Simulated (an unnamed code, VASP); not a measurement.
**Si5Ge in VASP and in the unnamed code**

INCAR

```
SYSTEM = Si5Ge
PREC = Accurate
ENCUT = 600
EDIFF = 1E-7
ISMEAR = 0
SIGMA = 0.1
LREAL = .FALSE.
LASPH = .TRUE.
NELM = 80
ALGO = Normal
ISIF = 3
LWAVE = .FALSE.
LCHARG = .FALSE.
GGA = PE
IBRION = 2
NSW = 100
EDIFFG = -0.01
```

File KPOINTS:

```
regular mesh
0
G
  18 18 4
  0 0 0
```

File POSCAR:

```
Si5Ge
1.0
    2.8167895853      0.0000000000      0.0000000000
   -1.4083947927      2.4394113380      0.0000000000
    0.0000000000      0.0000000000     13.4472952189
Si Ge
5 1
Direct
    0.6666666667      0.3333333333      0.8381436272
    0.6666666667      0.3333333333      0.1618563728
    0.3333333333      0.6666666667      0.6823695801
    0.3333333333      0.6666666667      0.0000000000
    0.3333333333      0.6666666667      0.3176304199
    0.6666666667      0.3333333333      0.5000000000
```

Input for the unnamed code:

```yaml
crystal:
  lattice:
    - [2.8167895853, 0.0, 0.0]
    - [-1.4083947927, 2.439411338, 0.0]
    - [0.0, 0.0, 13.4472952189]
  atoms:
    - { symbol: Si, position: [0.6666666667, 0.3333333333, 0.8381436272] }
    - { symbol: Si, position: [0.6666666667, 0.3333333333, 0.1618563728] }
    - { symbol: Si, position: [0.3333333333, 0.6666666667, 0.6823695801] }
    - { symbol: Si, position: [0.3333333333, 0.6666666667, 0.0] }
    - { symbol: Si, position: [0.3333333333, 0.6666666667, 0.3176304199] }
    - { symbol: Ge, position: [0.6666666667, 0.3333333333, 0.5] }
basis:
  ecutwfc: 420
kpoints:
  mp_grid: { grid: [18, 18, 4] }
hamiltonian:
  xc: pbe
scf:
  occupations: { method: gaussian, width: 0.1 }
output:
  forces: true
  stress: true
  eigenvalues: true
relax:
  adjacent_minimum: "off"
  f_tol: 0.01
  max_steps: 80
  cell: { stress_tol: 0.05 }
```

Alike in both runs: task relaxation of cell and atoms; functional PBE; k mesh 18 × 18 × 4; occupations gaussian, width 0.1 eV; no spin polarisation.

```csv
,VASP,unnamed code
version,VASP 6.6.1,unnamed code
potentials or method,"VASP PAW PBE potentials, release 64 (Si, Ge_d), cutoff 600 eV","scalar-relativistic, plane waves, PAW"
valence electrons in the cell,34,34
```

```csv
,VASP,unnamed code,unnamed code less VASP
"gap on the k mesh at the Fermi level, each at its own relaxed structure (eV)",none,none,-
relaxed volume (Å³/atom),15.39,15.35,-0.045
relaxed cell length with the largest relative difference (Å),2.763,2.760,-0.0027
```

A gap of «none» marks a metal or a gap that the smearing closes.

Noted on VASP's run: too few bands were computed for a metal, which may touch its energy and stress.

How long it took:

|  | VASP | unnamed code |
| --- | --- | --- |
| wall time | not given | 6.5 min |
| run on | 1 core | 1 thread |
| processor | Intel Xeon Platinum 8259CL (Skylake/Cascade Lake) | AMD EPYC (Zen 3) |
| launch command | `mpirun -np 1 vasp_std > vasp.out` | `dft run input.yaml --threads 1 --pin off --max-ram 2560MiB --backend cpu --events-out ev --progress --plain --runs-dir out` |

Each time is that of a single run on a host shared with other jobs, which can slow it. The unnamed code's time covers its whole relaxation, of 8 steps. The unnamed code was a development build.

Refining the calculation:

There is a warning in the output of the VASP run above:

```
Your highest band is occupied at some k-points! Unless you are
performing a calculation for an insulator or semiconductor, without
unoccupied bands, you have included TOO FEW BANDS!! Please increase
the parameter NBANDS in file INCAR to ensure that the highest band
is unoccupied at all k-points. It is always recommended to include
a few unoccupied bands to accelerate the convergence of
molecular-dynamics runs (even for insulators or semiconductors),
since the presence of unoccupied bands improves wavefunction
prediction and helps to suppress 'band-crossings'.
```

With 21 bands the highest one wasn't always empty. A run without an empty band can't tell whether further states should be occupied, and if they should, its results are off.

The run was repeated with this line in the INCAR, all else as before:

```
NBANDS = 30
```

The warning no longer appears.

|  | first run | second run |
| --- | --- | --- |
| energy per atom, σ → 0 (eV) | -4.7577 | -4.7637 |
| relaxed volume per atom (Å³) | 15.39 | 15.34 |
| relaxed length of the first cell vector (Å) | 2.763 | 2.760 |

With the change the energy per atom falls by 0.0060 eV. As far as this setting goes, the second run's values are the better ones. But the second run ends far from its input cell, whose plane waves it kept, so it should be relaxed again from there. The other settings and the input cell are as before, and weren't tested.

Both runs used VASP 6.6.1, the later one in a build with local bug fixes that don't change this comparison.
